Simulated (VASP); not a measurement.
# GW on BiTeI: a test of the settings, part 2 of 2

Aim: test the GW correction to the gap of BiTeI. The starting structure is a computed structure from the Materials Project. Cell and atoms stay as given.

VASP 6.6.1.

Results so far: G0W0 (response cutoff 100 eV, 3×3×2 mesh) 2.91 eV.

## (3) G0W0 (response cutoff 160 eV, 3×3×2 mesh) (continued)

Level of this step: G0W0 on LDA; plane waves and PAW (Bi_d_GW, I_GW, Te_GW) (VASP).

OUTCAR, selected parts (step 3):

```text
 QP shifts <psi_nk| G(iteration)W_0 |psi_nk>: iteration 1
 for sc-GW calculations column KS-energies equals QP-energies in previous step
 and V_xc(KS)=  KS-energies - (<T + V_ion + V_H > + <T+V_H+V_ion>^1  + <V_x>^1)
 k-point   1 :       0.0000    0.0000    0.0000
  band No.  KS-energies  QP-energies   sigma(KS)   V_xc(KS)     V^pw_x(r,r')   Z            occupation Imag(sigma)
    ...
     12       1.2575       0.0019     -12.8712     -11.3860     -13.7464       0.8454       2.0000       0.6742
     13       1.7423       0.8564     -11.7241     -10.6779     -12.1928       0.8468       2.0000       0.5306
     14       1.7842       0.6881     -12.4152     -11.1142     -13.0802       0.8425       2.0000       0.5810
     15       1.7842       0.6881     -12.4152     -11.1142     -13.0802       0.8425       2.0000       0.5810
     16       3.9340       4.8141      -9.4422     -10.4706      -6.6189       0.8558       0.0000      -0.5868
     17       4.5585       5.4508      -9.9873     -11.0312      -7.1986       0.8548       0.0000      -0.5912
     18       4.5585       5.4508      -9.9873     -11.0312      -7.1986       0.8548       0.0000      -0.5912
     19       8.1924       9.3014      -6.7286      -7.9998      -3.3733       0.8724       0.0000      -0.8018
    ...

[... 1 part as in an earlier step ...]

[... 2 further parts left out ...]
[key lines of the parts left out:]
E-fermi :   2.9686
```

G0W0 (response cutoff 160 eV, 3×3×2 mesh): the quasiparticle gap on this mesh is 2.921 eV, +1.690 eV from the LDA gap on the same points, with 556 bands.

## (4) G0W0 (response cutoff 100 eV, 3×3×2 mesh, 9 empty bands)

It reads the orbitals and their derivatives (WAVECAR and WAVEDER) of a run with the empty bands, which follows a ground-state run; neither is shown.

INCAR reads:

```
SYSTEM = BiTeI
PREC = Accurate
ENCUT = 300
ISMEAR = 0
SIGMA = 0.01
LREAL = .FALSE.
GGA = CA
NBANDS = 24
ALGO = EVGW0
NELMGW = 1
ENCUTGW = 100
NOMEGA = 40
PRECFOCK = Fast
NBANDSGW = 24
LWAVE = .FALSE.
LCHARG = .FALSE.
```

POSCAR reads:

```
BiTeI
1.0
    4.3956872641      0.0000000000      0.0000000000
   -2.1978436321      3.8067768378      0.0000000000
    0.0000000000      0.0000000000      7.2227183500
Bi I Te
1 1 1
Direct
    0.0000000000      0.0000000000      0.9213350900
    0.3333333333      0.6666666667      0.2110858600
    0.6666666667      0.3333333333      0.6868790400
```

KPOINTS reads:

```
Automatic mesh
0
Gamma
3 3 2
0 0 0
```

PAW data sets: Bi_d_GW, I_GW and Te_GW (LDA family, release 64).

On the command line:

```sh
$ mpirun -np 4 vasp_std
```

Log:

```text
[banner, memory and clock lines left out]
running    4 mpi-ranks, on    1 nodes
[...]
[... a notice as in an earlier step ...]

 LDA part: xc-table for (Slater(with rela. corr.)+CA(PZ))
 , standard interpolation
 found WAVECAR, reading the header
 POSCAR, INCAR and KPOINTS ok, starting setup
[...]
reading WAVECAR
 the WAVECAR file was read successfully
 initial charge from wavefunction
 available memory per node:    159.99 GB, setting MAXMEM to    163828

 The Fermi energy was updated, please check that it is located mid-gap
 values below the HOMO (VB) or above the LUMO (CB) will cause erroneous energies
 E-fermi :   2.9686

 calculate exact exchange contribution
 the WAVEDER file was read successfully
 [... a notice as in an earlier step ...]

energies w=
    0.000    0.000    2.464    0.000    4.917    0.000    7.346    0.000
    9.743    0.000   12.101    0.000   14.415    0.000   16.683    0.000
   18.904    0.000   21.083    0.000   23.221    0.000   25.326    0.000
[...]
total number of BLAS operations          7.76 Gflops
NQ=   2    0.3333    0.0000    0.0000,
|.........|.........|.........|.........|.........|.........|.........|.........
 performed         36000 updates of chi_q(r,r)
 total number of BLAS operations         22.91 Gflops
NQ=   3    0.3333    0.3333    0.0000,
|.........|.........|.........|.........|.........|.........|.........|.........
 performed         52000 updates of chi_q(r,r)
 total number of BLAS operations         33.33 Gflops
NQ=   4    0.0000    0.0000    0.5000,
|.........|.........|.........|.........|.........|.........|.........|.........
 performed         63000 updates of chi_q(r,r)
 total number of BLAS operations         41.80 Gflops
NQ=   5    0.3333    0.0000    0.5000,
|.........|.........|.........|.........|.........|.........|.........|.........
 performed         88000 updates of chi_q(r,r)
 total number of BLAS operations         57.18 Gflops
NQ=   6    0.3333    0.3333    0.5000,
|.........|.........|.........|.........|.........|.........|.........|.........
 performed        104000 updates of chi_q(r,r)
 total number of BLAS operations         65.90 Gflops
 resolving degeneracies of screened two electron integrals

 calculate QP shifts <psi_nk| G(iteration)W_0 |psi_nk>: iteration 1
 entering main loop
```

The job ended after 18 s (4 MPI ranks of AMD EPYC 7R43, shared host; peak memory 0.72 GiB).

Parts of OUTCAR (step 4):

```text
 QP shifts <psi_nk| G(iteration)W_0 |psi_nk>: iteration 1
 for sc-GW calculations column KS-energies equals QP-energies in previous step
 and V_xc(KS)=  KS-energies - (<T + V_ion + V_H > + <T+V_H+V_ion>^1  + <V_x>^1)
 k-point   1 :       0.0000    0.0000    0.0000
  band No.  KS-energies  QP-energies   sigma(KS)   V_xc(KS)     V^pw_x(r,r')   Z            occupation Imag(sigma)
    ...
     12       1.2575       1.0640     -11.6064     -11.3860     -13.7464       0.8782       2.0000       0.8173
     13       1.7423       1.9421     -10.4493     -10.6779     -12.1928       0.8742       2.0000       0.6637
     14       1.7842       1.7677     -11.1331     -11.1142     -13.0802       0.8731       2.0000       0.7208
     15       1.7842       1.7677     -11.1331     -11.1142     -13.0802       0.8731       2.0000       0.7208
     16       3.9340       6.2106      -7.8931     -10.4706      -6.6189       0.8833       0.0000      -0.4999
     17       4.5585       6.9974      -8.2816     -11.0312      -7.1986       0.8870       0.0000      -0.4823
     18       4.5585       6.9974      -8.2816     -11.0312      -7.1986       0.8870       0.0000      -0.4823
     19       8.1924      10.8723      -5.0543      -7.9998      -3.3733       0.9098       0.0000      -0.6580
    ...

[... 1 part as in an earlier step ...]

[... 2 further parts left out ...]
[key lines of the parts left out:]
E-fermi :   2.9686
```

G0W0 (response cutoff 100 eV, 3×3×2 mesh, 9 empty bands): the quasiparticle gap on this mesh is 3.076 eV, +1.845 eV from the LDA gap on the same points, with 24 bands.

## (5) Comparison

```
                                                     run  LDA gap on the mesh (eV)  GW gap (eV)  correction (eV)  bands
               G0W0 (response cutoff 100 eV, 3×3×2 mesh)                     1.231        2.913            1.682    276
               G0W0 (response cutoff 160 eV, 3×3×2 mesh)                     1.231        2.921             1.69    556
G0W0 (response cutoff 100 eV, 3×3×2 mesh, 9 empty bands)                     1.231        3.076            1.845     24
```

## (6) Results

* gap, G0W0 (response cutoff 100 eV, 3×3×2 mesh): 2.913 eV
* gap, G0W0 (response cutoff 160 eV, 3×3×2 mesh): 2.921 eV
* gap, G0W0 (response cutoff 100 eV, 3×3×2 mesh, 9 empty bands): 3.076 eV

In words: The correction to the LDA gap of BiTeI is +1.682 eV at a response cutoff of 100 eV, +1.690 eV at a response cutoff of 160 eV. The number of bands rises with the cutoff. With 9 empty bands alone, a slip made on purpose, the correction is +1.845 eV against +1.682 eV. Errors of the two band edges can cancel in a gap, so a value close to the better runs would prove nothing. VASP warns in its log that the frequency grid doesn't suit these quasiparticle energies and asks for more k-points, so these gaps are no firm results. Spin-orbit coupling is left out, which with elements this heavy can change the gap by tenths of an eV or more. The LDA gap along the bands, from another run on this structure, is 1.152 eV. On the 3×3×2 mesh it is 1.231 eV, so this mesh misses the band edges. Further runs on this material are not shown.

## Correction: the frequency grid was too coarse

The main run discussed here is from an earlier part, so its input isn't shown above.

The log of the run of G0W0 on LDA for BiTeI with 276 bands and a gap of 2.913 eV flags a fault:

```text
 -----------------------------------------------------------------------------
|                                                                             |
|           W    W    AA    RRRRR   N    N  II  N    N   GGGG   !!!           |
|           W    W   A  A   R    R  NN   N  II  NN   N  G    G  !!!           |
|           W    W  A    A  R    R  N N  N  II  N N  N  G       !!!           |
|           W WW W  AAAAAA  RRRRR   N  N N  II  N  N N  G  GGG   !            |
|           WW  WW  A    A  R   R   N   NN  II  N   NN  G    G                |
|           W    W  A    A  R    R  N    N  II  N    N   GGGG   !!!           |
|                                                                             |
|     Automatic setting of frequency mesh for GW failed. Frequency mesh       |
|     properly not suitable for determining QP energies. Consider             |
|     increasing number of kpoints.                                           |
|                                                                             |
 -----------------------------------------------------------------------------
```

NOMEGA = 40 has to cover frequencies up to 267 eV, and near 10 eV its points are 2.51 eV apart. Its first step, 2.59 eV, is too large beside a starting gap of 1.23 eV. The warning suggests more k points, but the grid itself can be refined on the same mesh. A coarse grid also brings a wide broadening, because the default CSHIFT goes as OMEGAMAX/NOMEGA, and that shifts the quasiparticle levels.

The cure is more frequencies, with the end of the grid's dense part (OMEGAMAX) set by hand. CSHIFT is fixed as well, or the broadening would change with every grid. After a fresh ground state and empty bands, the GW step runs with these changes:

```diff
-NOMEGA = 40
+NOMEGA = 384
+MAXMEM = 1400
+OMEGAMAX = 30
+CSHIFT = 0.2
```

MAXMEM only caps each rank's memory. Started by `mpirun -np 6 vasp_std`, it gives these band edges in OUTCAR:

```text
 k-point   4 :       0.0000    0.0000    0.5000
  band No.  KS-energies  QP-energies   sigma(KS)   V_xc(KS)     V^pw_x(r,r')   Z            occupation Imag(sigma)
    ...
     15       2.3531       2.1961     -11.1982     -10.9853     -12.0869       0.7374       2.0000       0.0327
     16       3.5840       3.9925      -9.9274     -10.4692      -6.6152       0.7540       0.0000      -0.0438
```

One finer run alone wouldn't show convergence, so it is part of a series:

| run | NOMEGA | OMEGAMAX (eV) | CSHIFT (eV) | spacing near 10 eV (eV) | grid warning | gap (eV) | wall time |
| --- | --- | --- | --- | --- | --- | --- | --- |
| first run | 40 | default | default | 2.51 | yes | 2.913 | 1.9 min |
| the same again | 40 | default | default | 2.51 | yes | 2.913 | 51 s |
| test | 192 | 30 | 0.4 | 0.30 | no | 1.814 | 75 s |
| test | 192 | 30 | 0.2 | 0.30 | no | 1.797 | 71 s |
| rerun | 384 | 30 | 0.2 | 0.15 | no | 1.796 | 1.8 min |

Doubling the grid from 192 to 384 points moves the gap by under 1 meV, and the warning is gone. Halving the broadening from 0.4 to 0.2 eV moves it by 18 meV. So the frequency integration is now good to about 0.02 eV. The first run was on 4 MPI ranks of AMD EPYC 7R43 (Zen 3), shared host. The new runs used another build of VASP 6.6.1, on 6 MPI ranks of AMD EPYC (Zen 4) in a virtual machine, shared host.

Each of these GW runs was repeated in this way:

| run | first gap (eV) | rerun (eV) | change (eV) | NOMEGA | last doubling (eV) | wall time, on various hosts |
| --- | --- | --- | --- | --- | --- | --- |
| G0W0 on LDA, 24 bands, ENCUTGW 100 eV (step 4) | 3.076 | 1.840 | -1.236 | 40 → 384 | +0.006 | 18 s (4 ranks) → 58 s (4 ranks) |
| G0W0 on LDA, 276 bands, ENCUTGW 100 eV | 2.913 | 1.796 | -1.117 | 40 → 384 | 0.000 | 1.9 min (4 ranks) → 1.8 min (6 ranks) |
| G0W0 on LDA, 556 bands, ENCUTGW 160 eV | 2.921 | 1.816 | -1.105 | 40 → 384 | +0.008 | 4.7 min (4 ranks) → 5.4 min (4 ranks) |

The coarse grids put every gap too high, by 1.11 to 1.24 eV. The reruns' values replace them. The error isn't the same in every run: differences between these gaps change by up to 0.13 eV, so comparisons between the runs should be read from the reruns too. Anything else that rests on VASP's first quasiparticle levels still carries the first grid's error. Convergence in the bands, the response cutoff and the k mesh is a separate matter, which this test doesn't settle.

[Lines on the potential files, build, host, timing and source positions are cut from VASP's logs without a mark.]

[Logs are printed without paths, hosts, clocks, repeated set-up lines and the standing remarks that a program may print on its own settings, such as how far it seeks lower states.]

[Hosts, paths, dates, database ids (printed as entryN), source tags and the programs' standing remarks are cut or masked in the printed files.]
